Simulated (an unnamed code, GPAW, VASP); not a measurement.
# How long does G₀W₀+BSE@PBE take for GaAs?

The system is a crystal of composition GaAs. A run at the G₀W₀+BSE@PBE level (2 atoms, 5×5×5 k mesh) needed 3.5 min in VASP, with 4 MPI ranks on an Intel Xeon Platinum 8488C (Sapphire Rapids).

Cell: 2 atoms, space group F-43m, edges of 3.998 Å, angles of 60°, 22.59 Å³ per atom. Single points, computed with VASP 6.6.1. Settings: no spin polarisation.

| Method | Basis | k mesh | Gap (eV) | Lowest direct exciton (eV) | Pressure (GPa) | Correlation energy (eV/atom) | Wall time | Hardware | Notes |
| --- | --- | --- | --- | --- | --- | --- | --- | --- | --- |
| PBE | PAW (As, Ga_d), 520 eV | 6×6×6 | 0.52 | – | 3.4 | – | 18 s | 1 MPI rank, Intel Xeon Platinum 8259CL (Cascade Lake) |  |
| r²SCAN | PAW (As, Ga_d), 520 eV | 6×6×6 | 1.00 | – | 0.6 | – | 40 s | 1 × NVIDIA H100 + 1 MPI rank, Intel Xeon Platinum 8481C (Sapphire Rapids) |  |
| HF | PAW (As, Ga_d), 520 eV | 5×5×5 | 7.38 | – | 3.4 | – | 46 min | 1 MPI rank, Intel Xeon Platinum 8259CL (Cascade Lake) | also fields on a grid |
| B3LYP | PAW (As, Ga_d), 450 eV | 6×6×6 | 1.57 | – | 4.2 | – | 24 min | 4 MPI ranks, AMD EPYC 7R43 (Zen 3) | PRECFOCK = Fast; also bands on a path |
| HSE06 | PAW (As, Ga_d), 520 eV | 6×6×6 | 1.43 | – | 1.0 | – | 22 min | 4 MPI ranks, Intel Xeon Platinum 8488C (Sapphire Rapids) | PRECFOCK = Fast; also bands on a path |
| PBE0 | PAW (As, Ga_d), 520 eV | 6×6×6 | 2.04 | – | 0.8 | – | 47 min | 1 MPI rank, Intel Xeon Platinum 8259CL (Cascade Lake) |  |
| RPA@PBE | PAW (As_GW, Ga_d_GW), 450 eV | 2×2×2 | – | – | – | −20.969 | 56 s | 4 MPI ranks, AMD EPYC 9R45 (Zen 5) | response to 300 eV, extrapolated; PRECFOCK = Fast |
| G₀W₀@PBE | PAW (As_GW, Ga_d_GW), 500 eV | 6×6×6 | 1.40 | – | – | – | 16 min | 1 MPI rank, AMD EPYC (Zen 5) | 143 bands; screening to 120 eV; PRECFOCK = Fast |
| QSGW₀@PBE | PAW (As_GW, Ga_d_GW), 500 eV | 4×4×4 | 1.59 | – | – | – | 11 min | 4 MPI ranks, Intel Xeon Platinum 8488C (Sapphire Rapids) | 216 bands; screening to 160 eV; 4 iterations; PRECFOCK = Fast |
| evGW@PBE | PAW (As_GW, Ga_d_GW), 500 eV | 4×4×4 | 1.57 | – | – | – | 4.4 min | 4 MPI ranks, AMD EPYC 9R45 (Zen 5) | 216 bands; screening to 160 eV; 4 iterations; PRECFOCK = Fast |
| G₀W₀+BSE@PBE | PAW (As_GW, Ga_d_GW), 410 eV | 5×5×5 | 1.39 | 1.36 | – | – | 3.5 min | 4 MPI ranks, Intel Xeon Platinum 8488C (Sapphire Rapids) | 109 bands; screening to 160 eV; BSE over 6 filled and 8 empty bands; PRECFOCK = Fast in GW |

No ratio to PBE is drawn for the higher levels, because of different hardware or settings or possibly different loads on the hosts. The gap is 0.91 eV wider with HSE06 than with PBE. The 1.40 eV of G₀W₀@PBE is a quasiparticle gap; its starting point has 0.51 eV. The exciton of G₀W₀+BSE@PBE is to be compared with that run's direct quasiparticle gap of 1.39 eV. The times of r²SCAN, HF, B3LYP, HSE06 and PBE0 include a first step with PBE, which took 17 s, 20 s, 8.1 s, 11 s and 12 s. Of the 3.5 min for G₀W₀+BSE@PBE, the GW step itself took 90 s and the BSE step took 1.8 min.

The starting cell is the same as above. Relaxations of cell and atoms, run with the unnamed code. Settings: no spin polarisation.

| Method | Basis | k mesh | Relaxed volume (Å³/atom) | Gap (eV) | Hardware | Notes |
| --- | --- | --- | --- | --- | --- | --- |
| PBE | PAW, 420 eV | 8×8×8 | 23.71 | 0.16 | 2 threads, Intel Xeon at 2.5 GHz (Skylake/Cascade Lake) | also fields on a grid |
| r²SCAN | PAW, 500 eV | 8×8×8 | 22.74 | 0.96 | 2 threads, Intel Xeon Platinum 8259CL (Cascade Lake) | also fields on a grid |
| HF | PAW, 420 eV | 4×4×4 | 23.91 | 7.09 | 2 threads, Intel Xeon at 2.5 GHz (Skylake/Cascade Lake) |  |
| HSE06 | PAW, 420 eV | 4×4×4 | 23.02 | 1.31 | 2 threads, Intel Xeon at 2.5 GHz (Skylake/Cascade Lake) |  |

No ratio to PBE is drawn for r²SCAN or HSE06, since the runs differ in hardware or settings.

The cell is the same as at the start above. Single points, computed with the unnamed code. Settings: plane waves to 420 eV with PAW; no spin polarisation.

| Method | k mesh | Gap (eV) | Pressure (GPa) | Hardware | Notes |
| --- | --- | --- | --- | --- | --- |
| PBE | 4×4×4 | 0.50 | 3.5 | 4 threads, Arm Neoverse V1 | also forces, stress, populations and fields on a grid |
| PBE0 | 6×6×6 | 2.01 | 0.9 | 1 × NVIDIA H100 + 2 threads, AMD EPYC 7R13 (Zen 3) | also forces, stress and bands on a path |
| G₀W₀@PBE | 6×6×6 | 1.13 | – | 1 × NVIDIA H100 + 2 threads, AMD EPYC 7R13 (Zen 3) | 334 empty bands; screening to 220 eV; contour deformation |

No ratio to PBE is drawn for PBE0 or G₀W₀@PBE, since the runs differ in hardware and settings. The 1.13 eV of G₀W₀@PBE is a quasiparticle gap; its starting point has 0.51 eV.

The cell is the same as above. Single points, computed with GPAW 26.7.0. Settings: no spin polarisation.

| Method | Basis | k mesh | Gap (eV) | Hardware | Notes |
| --- | --- | --- | --- | --- | --- |
| PBE | PAW, 450 eV | 7×7×7 | 0.59 | 1 thread, Arm Neoverse V2 | also stress |
| r²SCAN | PAW, 450 eV | 7×7×7 | 1.07 | 1 thread, Arm Neoverse V1 | also stress |
| G₀W₀@PBEsol | PAW, 400 eV | 5×5×5 | 1.71 | 1 thread, Intel Xeon at 2.3 GHz | screening to 100 eV, extrapolated; plasmon pole |

No ratio to PBE is drawn for r²SCAN or G₀W₀@PBEsol, since the runs differ in hardware and settings. From PBE to r²SCAN the gap goes from 0.59 to 1.07 eV. The 1.71 eV of G₀W₀@PBEsol is a quasiparticle gap; its starting point has 0.51 eV.

Each step of the G₀W₀+BSE@PBE run was launched with `mpirun -np 4 vasp_std > vasp.out`.

Times are wall-clock times, each measured once on a shared host, where other jobs can slow it. Other jobs may have used the GPU too. The unnamed code was a development build of December 2026. Gaps are read on the k mesh, which can miss the band edges. The 2×2×2 mesh is coarse, and a denser one would cost more. The results hold for the settings shown, and need not be converged.

Follow-up:

The output of some of the VASP runs behind these results holds a warning:

```
Automatic setting of frequency mesh for GW failed. Frequency mesh
properly not suitable for determining QP energies. Consider
increasing number of kpoints.
```

The frequency grid is too coarse. The warning speaks of k-points, but it appears when OMEGAMAX/NOMEGA is more than about half the Kohn–Sham gap, and a denser frequency grid ends it on the same k mesh.

The runs in the next table were repeated with the change shown and all else as before, and then once more to test whether that is enough. The warning no longer appears. No other runs are compared here.

| run | change | quantity | first run | second run | third run |
| --- | --- | --- | --- | --- | --- |
| GaAs, PBE, 4×4×4 mesh, ALGO EVGW | NOMEGA 48 → 144, OMEGAMAX default → 30, then NOMEGA 240 | quasiparticle gap (eV) | 1.57 | 1.57 | 1.56 |
| GaAs, PBE, 4×4×4 mesh, ALGO QPGW0 | NOMEGA 48 → 144, OMEGAMAX default → 30, then NOMEGA 240 | quasiparticle gap (eV) | 1.59 | 1.59 | 1.57 |

The first change moves the values by less than 0.01 eV, and the next by up to 0.02 eV, which is a guide to the uncertainty that this setting still leaves. The k mesh, the bands and the response cutoff are unchanged, so this says nothing about their convergence.

All runs used VASP 6.6.1, the later ones in a build with local bug fixes that don't change this comparison. The second runs took 25 min to 37 min each on one core of an Intel Xeon, on a shared host.

Further command lines:

- unnamed code (one of its runs): `dft run input.yaml --threads 2 --pin off --max-ram 5632MiB --backend cpu --events-out ev --progress --plain --runs-dir out`
- GPAW (from a Python script): `OMP_NUM_THREADS=1 python run.py`
